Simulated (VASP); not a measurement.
# BN (Fmm2) in VASP: notebook, part 2 of 2

VASP 6.6.1. The steps go on from the part before.

## (3) Relaxation of cell and atoms, PBEsol

Contents of INCAR:

```
SYSTEM = BN
ALGO = Fast
EDIFF = 1E-7
EDIFFG = -0.005
ENCUT = 600
GGA = PS
IBRION = 2
ISIF = 3
ISMEAR = 0
LASPH = .True.
LCHARG = .False.
LREAL = .False.
LWAVE = .False.
NELM = 100
NSW = 90
PREC = Accurate
SIGMA = 0.02
```

Contents of KPOINTS:

```
k-points
0
Gamma
  4 4 4
  0 0 0
```

Contents of POSCAR:

```
BN
1.0
    0.0000000000      3.4953158300      2.1660912400
    1.2516321000      0.0000000000      2.1660912400
    1.2516321000      3.4953158300      0.0000000000
B N
1 1
Direct
    0.0000486500      0.0000486500      0.9999513500
    0.6666513400      0.6666513400      0.3333486600
```

Potentials or basis: VASP PAW PBE potentials, release 64 (B, N).

Command:

```console
> cat potpaw_PBE.64/B/POTCAR potpaw_PBE.64/N/POTCAR > POTCAR
> mpirun -np 1 vasp_std > vasp.out
```

OUTCAR:

```text
SYSTEM = BN
   EDIFF = 1E-7
   EDIFFG = -0.005
   ENCUT = 600
   GGA = PS
   IBRION = 2
   ISIF = 3
   ISMEAR = 0
   LASPH = .True.
   LREAL = .False.
   NELM = 100
   NSW = 90
   PREC = Accurate

 ion  position               nearest neighbor table
   1  0.000  0.000  1.000-   2 1.44   2 1.44   2 1.44
   2  0.667  0.667  0.333-   1 1.44   1 1.44   1 1.44

  LATTYP: Found a face centered orthorhombic cell.
 ALAT       =     2.5032642000
 B/A-ratio  =     1.7306133647
 C/A-ratio  =     2.7926064137

  Lattice vectors:

 A1 = (   0.0000000000,   3.4953158300,   2.1660912400)
 A2 = (  -1.2516321000,   3.4953158300,   0.0000000000)
 A3 = (  -1.2516321000,   0.0000000000,   2.1660912400)

Analysis of symmetry for initial positions (statically):
=====================================================================
 Subroutine PRICEL returns:
 Original cell was already a primitive cell.

 Routine SETGRP: Setting up the symmetry group for a
 face centered orthorhombic supercell.

 Subroutine GETGRP returns: Found  4 space group operations
 (whereof  4 operations were pure point group operations)
 out of a pool of  8 trial point group operations.

[... 149 lines left out ...]

 number of electron       8.0000000 magnetization

 Free energy of the ion-electron system (eV)
  ---------------------------------------------------
  ext. energy  EPLUGINS =         0.00000000
  ---------------------------------------------------
  free energy    TOTEN  =       -18.26970914 eV

  energy without entropy =      -18.26970914  energy(sigma->0) =      -18.26970914

------------------------ aborting loop because EDIFF is reached ----------------------------------------

  FORCE on cell =-STRESS in cart. coord.  units (eV):
  Direction    XX          YY          ZZ          XY          YZ          ZX
  --------------------------------------------------------------------------------------
  -------------------------------------------------------------------------------------
  Total        0.0976678     -0.0103103      0.1090728      0.0000000      0.0000000      0.0000000
  in kB        8.2564262     -0.8715909      9.2205548      0.0000000      0.0000000      0.0000000
  external PRESSURE =       5.5351300 kB  Pullay stress =       0.0000000 kB
[... 167 lines left out ...]
--------------------------------------- Ionic step        6  -------------------------------------------

 number of electron       8.0000000 magnetization

 Free energy of the ion-electron system (eV)
  ---------------------------------------------------
  ext. energy  EPLUGINS =         0.00000000
  ---------------------------------------------------
  free energy    TOTEN  =       -18.26979922 eV

  energy without entropy =      -18.26979922  energy(sigma->0) =      -18.26979922

 E-fermi :   1.5310     XC(G=0):  -9.9596

 val. band max:        1.3684113726   @ k =   0.5000   0.5000   0.0000
 cond. band min:       5.6240137888   @ k =   0.0000   0.5000   0.5000
 fundamental gap:      4.2556024161
 Fermi energy:         1.5310338785

 k-point     1 :       0.0000    0.0000    0.0000
  band No.  band energies     occupation
      1     -15.9234      2.00000
      2      -2.6072      2.00000
      3       0.4967      2.00000
      4       0.4996      2.00000
      5       6.5594      0.00000
      6      13.3352      0.00000
      7      13.4035      0.00000
      8      14.8034      0.00000
[... 214 lines left out ...]
  FREE ENERGIE OF THE ION-ELECTRON SYSTEM (eV)
  ---------------------------------------------------
  free  energy   TOTEN  =       -18.2697992219 eV

  energy  without entropy=      -18.2697992219  energy(sigma->0) =      -18.26979922

 reached required accuracy - stopping structural energy minimisation
```

OSZICAR:

```text
N       E                     dE             d eps       ncg     rms          rms(c)
DAV:   1     0.190389416377E+02    0.19039E+02   -0.53158E+03   288   0.107E+03
DAV:   2    -0.192949655888E+02   -0.38334E+02   -0.37292E+02   360   0.195E+02
DAV:   3    -0.200290291415E+02   -0.73406E+00   -0.73406E+00   368   0.342E+01
DAV:   4    -0.200303002659E+02   -0.12711E-02   -0.12711E-02   448   0.118E+00
[... 38 lines left out ...]
       N       E                     dE             d eps       ncg     rms          rms(c)
DAV:   1    -0.182698010692E+02   -0.44805E-05   -0.23629E-04   344   0.146E-01    0.725E-03
RMM:   2    -0.182697996752E+02    0.13941E-05   -0.29052E-06   288   0.207E-02    0.369E-03
RMM:   3    -0.182697992291E+02    0.44602E-06   -0.87168E-07   288   0.944E-03    0.104E-03
RMM:   4    -0.182697992219E+02    0.72786E-08   -0.11278E-07   199   0.380E-03
   6 F= -.18269799E+02 E0= -.18269799E+02  d E =-.109357E-05
```

CONTCAR:

```text
BN
   1.00000000000000
     0.0000000000000000    3.4947188745408355    2.1680169848282307
     1.2527084994054891    0.0000000000000000    2.1680169848282307
     1.2527084994054891    3.4947188745408355    0.0000000000000000
  B               N
     1     1
Direct
     0.0000720527009012    0.0000720527009012    0.9999279472990988
     0.6666279372990968    0.6666279372990968    0.3333720627009033

  0.00000000E+00  0.00000000E+00  0.00000000E+00
  0.00000000E+00  0.00000000E+00  0.00000000E+00
```

Run time: 7.4 s. Hardware: 1 thread of Intel Xeon 6975P-C (Granite Rapids), shared host; peak memory 0.15 GiB.

What came out:

```
Free energy                            : -18.2698 eV
Relaxed volume                         : 9.49 Å³/atom
Relaxed cell                           : a = 4.113 Å, b = 2.504 Å, c = 3.712 Å, α = 80.28°, β = 36.88°, γ = 62.84°
Space group after relaxing (to 0.05 Å) : Fmm2 (No. 42)
Energy gained by relaxing              : 0.0 meV/atom
Ionic steps                            : 6
Pressure after relaxing                : 0.0 GPa
Largest force after relaxing           : 0.003 eV/Å
Band gap on the k mesh                 : 4.26 eV, indirect (least direct gap 5.21 eV)
```

Forces in eV/Å, atoms in the order of the input:
```
B    0.000  0.000  0.003
N    0.000  0.000 -0.003
```

Final structure:
```
CELL_PARAMETERS angstrom
0.00000 3.49472 2.16802
1.25271 0.00000 2.16802
1.25271 3.49472 0.00000
ATOMIC_POSITIONS crystal
B 0.00007 0.00007 0.99993
N 0.66663 0.66663 0.33337
```

Levels at points of the mesh, in eV from the valence-band top:
```
           k point  band 1  band 2  band 3  band 4  band 5  band 6  band 7  band 8
(0.00, 0.00, 0.00)  -17.29   -3.98   -0.87   -0.87    5.19   11.97   12.04   13.44
(0.50, 0.00, 0.00)  -14.08   -8.47   -3.68   -0.50    5.06   10.25   13.64   15.95
(0.50, 0.50, 0.00)  -14.12   -8.56   -3.68    0.00    6.24    9.82   12.52   14.07
(0.50, 0.00, 0.50)  -17.09   -5.66   -0.89   -0.86    9.95   11.93   11.99   12.37
(0.00, 0.50, 0.50)  -14.02   -8.37   -3.72   -0.96    4.26   10.33   14.81   18.88
```

Caveat: the k mesh is coarse (spacing up to 0.76 Å⁻¹), so the values aren't converged; the PAW data sets were made with another functional, which shifts forces and pressure a little. PBEsol gaps usually lie below the measured ones, often by a third to a half.

## (4) Single point, PBEsol

Contents of INCAR:

```
PREC     = Accurate       # precision mode
ENCUT    = 520            # plane-wave cutoff, eV
EDIFF    = 1E-7           # SCF threshold, eV
ISMEAR   = 0              # smearing method
SIGMA    = 0.02           # smearing width, eV
LREAL    = F              # projectors in reciprocal space
LASPH    = T              # aspherical terms in the spheres
NELM     = 100            # most SCF steps
ALGO     = Fast           # electronic algorithm
ISIF     = 2              # what is computed and relaxed
LWAVE    = F              # write WAVECAR
LCHARG   = F              # write CHGCAR
GGA      = PS             # functional
NBANDS   = 11             # bands
```

Contents of KPOINTS:

```
Automatic mesh
0
Gamma
  12 12 12
```

POSCAR is that of step 3.

Potentials or basis: VASP PAW PBE potentials, release 64 (B, N).

Command:

```console
> cat potpaw_PBE.64/B/POTCAR potpaw_PBE.64/N/POTCAR > POTCAR
> mpirun -np 1 vasp_std > vasp.out
```

OUTCAR:

```text
PREC = Accurate
   ENCUT = 520
   EDIFF = 1E-7
   ISMEAR = 0
   LREAL = F
   LASPH = T
   NELM = 100
   ISIF = 2
   GGA = PS

 ion  position               nearest neighbor table
   1  0.000  0.000  1.000-   2 1.44   2 1.44   2 1.44
   2  0.667  0.667  0.333-   1 1.44   1 1.44   1 1.44

  LATTYP: Found a face centered orthorhombic cell.
 ALAT       =     2.5032642000
 B/A-ratio  =     1.7306133647
 C/A-ratio  =     2.7926064137

  Lattice vectors:

 A1 = (   0.0000000000,   3.4953158300,   2.1660912400)
 A2 = (  -1.2516321000,   3.4953158300,   0.0000000000)
 A3 = (  -1.2516321000,   0.0000000000,   2.1660912400)

Analysis of symmetry for initial positions (statically):
=====================================================================
 Subroutine PRICEL returns:
 Original cell was already a primitive cell.

 Routine SETGRP: Setting up the symmetry group for a
 face centered orthorhombic supercell.

 Subroutine GETGRP returns: Found  4 space group operations
 (whereof  4 operations were pure point group operations)
 out of a pool of  8 trial point group operations.

The static configuration has the point symmetry C_2v.

Analysis of symmetry for dynamics (positions and initial velocities):
=====================================================================
 Subroutine PRICEL returns:
 Original cell was already a primitive cell.

 Routine SETGRP: Setting up the symmetry group for a
 face centered orthorhombic supercell.

 Subroutine GETGRP returns: Found  4 space group operations
 (whereof  4 operations were pure point group operations)
 out of a pool of  8 trial point group operations.

The dynamic configuration has the point symmetry C_2v.

 Subroutine INISYM returns: Found  4 space group operations
 (whereof  4 operations are pure point group operations),
 and found     1 'primitive' translations

----------------------------------------------------------------------------------------

                                     Primitive cell

  volume of cell :      18.9526

  direct lattice vectors                    reciprocal lattice vectors
     0.000000000  3.495315830  2.166091240    -0.399478409  0.143048590  0.230830535
     1.251632100  0.000000000  2.166091240     0.399478409 -0.143048590  0.230830535
     1.251632100  3.495315830  0.000000000     0.399478409  0.143048590 -0.230830535

  length of vectors
     4.112077822  2.501706252  3.712656147     0.483041027  0.483041027  0.483041027

  position of ions in fractional coordinates (direct lattice)
     0.000048650  0.000048650  0.999951350
     0.666651340  0.666651340  0.333348660

  ion indices of the primitive-cell ions
   primitive index   ion index
                 1           1
                 2           2

----------------------------------------------------------------------------------------

 KPOINTS: Automatic mesh

Automatic generation of k-mesh.
 Grid dimensions read from file:
 generate k-points for:   12   12   12

 Generating k-lattice:

  Cartesian coordinates                     Fractional coordinates (reciprocal lattice)
    -0.033289867  0.011920716  0.019235878     0.083333333  0.000000000  0.000000000
     0.033289867 -0.011920716  0.019235878     0.000000000  0.083333333  0.000000000
     0.033289867  0.011920716 -0.019235878     0.000000000  0.000000000  0.083333333
[... 40 lines left out ...]
   number of dos      NEDOS =    301   number of ions     NIONS =      2
   total plane-waves  NPLWV =  17920
   dimension x,y,z NGX =    32 NGY =   20 NGZ =   28
   dimension x,y,z NGXF=    64 NGYF=   40 NGZF=   56
   ions per type =               1   1
   NGX,Y,Z   is equivalent  to a cutoff of  12.94, 13.29, 12.54 a.u.
   NGXF,Y,Z  is equivalent  to a cutoff of  25.87, 26.58, 25.08 a.u.
 SYSTEM =  unknown system
   PREC   = accura    normal or accurate (medium, high low for compatibility)
   ISTART =      0    job   : 0-new  1-cont  2-samecut
   ICHARG =      2    charge: 1-file 2-atom 10-const
   ISPIN  =      1    spin polarized calculation?
   LNONCOLLINEAR =      F non collinear calculations
   LSORBIT =      F    spin-orbit coupling
   LASPH  =      T    aspherical Exc in radial PAW
   ENCUT  =  520.0 eV  38.22 Ry    6.18 a.u.   7.65  4.65  6.90*2*pi/ulx,y,z
   NELM   =    100;   NELMIN=  2; NELMDL= -5     # of ELM steps
   EDIFF  = 0.1E-06   stopping-criterion for ELM
   LREAL  =      F    real-space projection
   EDIFFG = 0.1E-05   stopping-criterion for IOM
   NSW    =      0    number of steps for IOM
   IBRION =     -1    ionic relax: 0-MD 1-quasi-New 2-CG
   NFREE  =      0    steps in history (QN), initial steepest desc. (CG)
   ISIF   =      2    stress and relaxation
   ISYM   =      2    0-nonsym 1-usesym 2-fastsym
   POTIM  = 0.5000    time-step for ionic-motion
   TEBEG  =    0.0;   TEEND  =   0.0 temperature during run
   PSTRESS=    0.0 pullay stress
   NELECT =       8.0000    total number of electrons
   NUPDOWN=      -1.0000    fix difference up-down
   EMIN   =  10.00;   EMAX   =-10.00  energy-range for DOS
   EFERMI =   0.00;   METHOD = LEGACY
   ISMEAR =     0;   SIGMA  =   0.02  broadening in eV -4-tet -1-fermi 0-gaus
   EFERMI_NEDOS =   21; number of points for ismear=-14 and -15
   IALGO  =     68    algorithm
   IMIX   =      4    mixing-type and parameters
     AMIX     =   0.40;   BMIX     =  1.00
     AMIX_MAG =   1.60;   BMIX_MAG =  1.00
  volume/ion in A,a.u.               =       9.48        63.95
  Fermi-wavevector in a.u.,A,eV,Ry     =   1.228047  2.320672 20.518928  1.508099
  Thomas-Fermi vector in A             =   2.362987
   LORBIT       =      0    0 simple, 1 ext, 2 COOP (PROOUT), +10 PAW based schemes
   GGA     = PS    functional components
   LHFCALC =     F    Hartree Fock is set to
   AEXX    =    0.0000 exact exchange contribution
   IVDW    =     0    specifies the selected vdW correction
   LEPSILON=     F    determine dielectric tensor
   LRPA    =     F    only Hartree local field effects (RPA)
 non-spin polarized calculation
 RMM-DIIS sequential band-by-band and
 Gauss-broadening in eV      SIGMA  =   0.02
  energy-cutoff  :      520.00
  volume of cell :       18.95
 maximum number of plane-waves:       529
   NGX = 15   NGY =  9   NGZ = 13

 number of electron       8.0000000 magnetization

 Free energy of the ion-electron system (eV)
  ---------------------------------------------------
  ext. energy  EPLUGINS =         0.00000000
  ---------------------------------------------------
  free energy    TOTEN  =       -18.28329439 eV

  energy without entropy =      -18.28329439  energy(sigma->0) =      -18.28329439

 E-fermi :   1.9966     XC(G=0):  -9.9639

 val. band max:        1.8998113191   @ k =   0.5000  -0.3333   0.1667
 cond. band min:       5.6361549855   @ k =   0.0000   0.5000   0.5000
 fundamental gap:      3.7363436664
 Fermi energy:         1.9965932329

 k-point     1 :       0.0000    0.0000    0.0000
  band No.  band energies     occupation
      1     -15.9312      2.00000
      2      -2.6123      2.00000
      3       0.5021      2.00000
      4       0.5093      2.00000
      5       6.5680      0.00000
      6      13.3656      0.00000
      7      13.4265      0.00000
      8      14.8409      0.00000
      9      16.3068      0.00000
     10      27.2595      0.00000
     11      28.4715      0.00000
[... 309 lines left out ...]
 k-point    24 :      -0.4167    0.1667    0.0000
  band No.  band energies     occupation
      1     -12.4629      2.00000
      2      -6.7915      2.00000
      3      -3.6764      2.00000
      4       1.2459      2.00000
      5       6.5530      0.00000
      6      13.3082      0.00000
      7      15.1472      0.00000
      8      16.8261      0.00000
      9      20.0918      0.00000
     10      22.3561      0.00000
     11      24.0703      0.00000

 [... further k-points ...]

------------------------ aborting loop because EDIFF is reached ----------------------------------------

  FORCE on cell =-STRESS in cart. coord.  units (eV):
  Direction    XX          YY          ZZ          XY          YZ          ZX
  --------------------------------------------------------------------------------------
  -------------------------------------------------------------------------------------
  Total        0.1449149      0.0089371      0.1497094      0.0000000      0.0000000      0.0000000
  in kB       12.2504998      0.7555010     12.6558085      0.0000000      0.0000000      0.0000000
  external PRESSURE =       8.5539364 kB  Pullay stress =       0.0000000 kB

 VOLUME and BASIS-vectors are now :
 -----------------------------------------------------------------------------
  energy-cutoff  :      520.00
  volume of cell :       18.95
      direct lattice vectors                 reciprocal lattice vectors
     0.000000000  3.495315830  2.166091240    -0.399478409  0.143048590  0.230830535
     1.251632100  0.000000000  2.166091240     0.399478409 -0.143048590  0.230830535
     1.251632100  3.495315830  0.000000000     0.399478409  0.143048590 -0.230830535

 POSITION                                       TOTAL-FORCE (eV/Angst)
 -----------------------------------------------------------------------------------
      1.25163      3.49532      0.00021         0.000000      0.000000      0.010111
      1.25163      3.49532      2.88806         0.000000      0.000000     -0.010111
 -----------------------------------------------------------------------------------
    total drift:                                0.000006     -0.000011     -0.000083

  FREE ENERGIE OF THE ION-ELECTRON SYSTEM (eV)
  ---------------------------------------------------
  free  energy   TOTEN  =       -18.2832943910 eV

  energy  without entropy=      -18.2832943910  energy(sigma->0) =      -18.28329439
```

It took 26 s on 1 thread of Intel Xeon 6975P-C (Granite Rapids), shared host; peak memory 0.17 GiB.

What came out:

- Free energy: -18.2833 eV
- Pressure: 0.9 GPa
- Largest force: 0.010 eV/Å
- Band gap on the k mesh: 3.74 eV, indirect (least direct gap 4.49 eV)

Forces on the atoms (eV/Å):
```
B    0.000  0.000  0.010
N    0.000  0.000 -0.010
```

Caveat: the PAW data sets were made with another functional, which shifts forces and pressure a little.
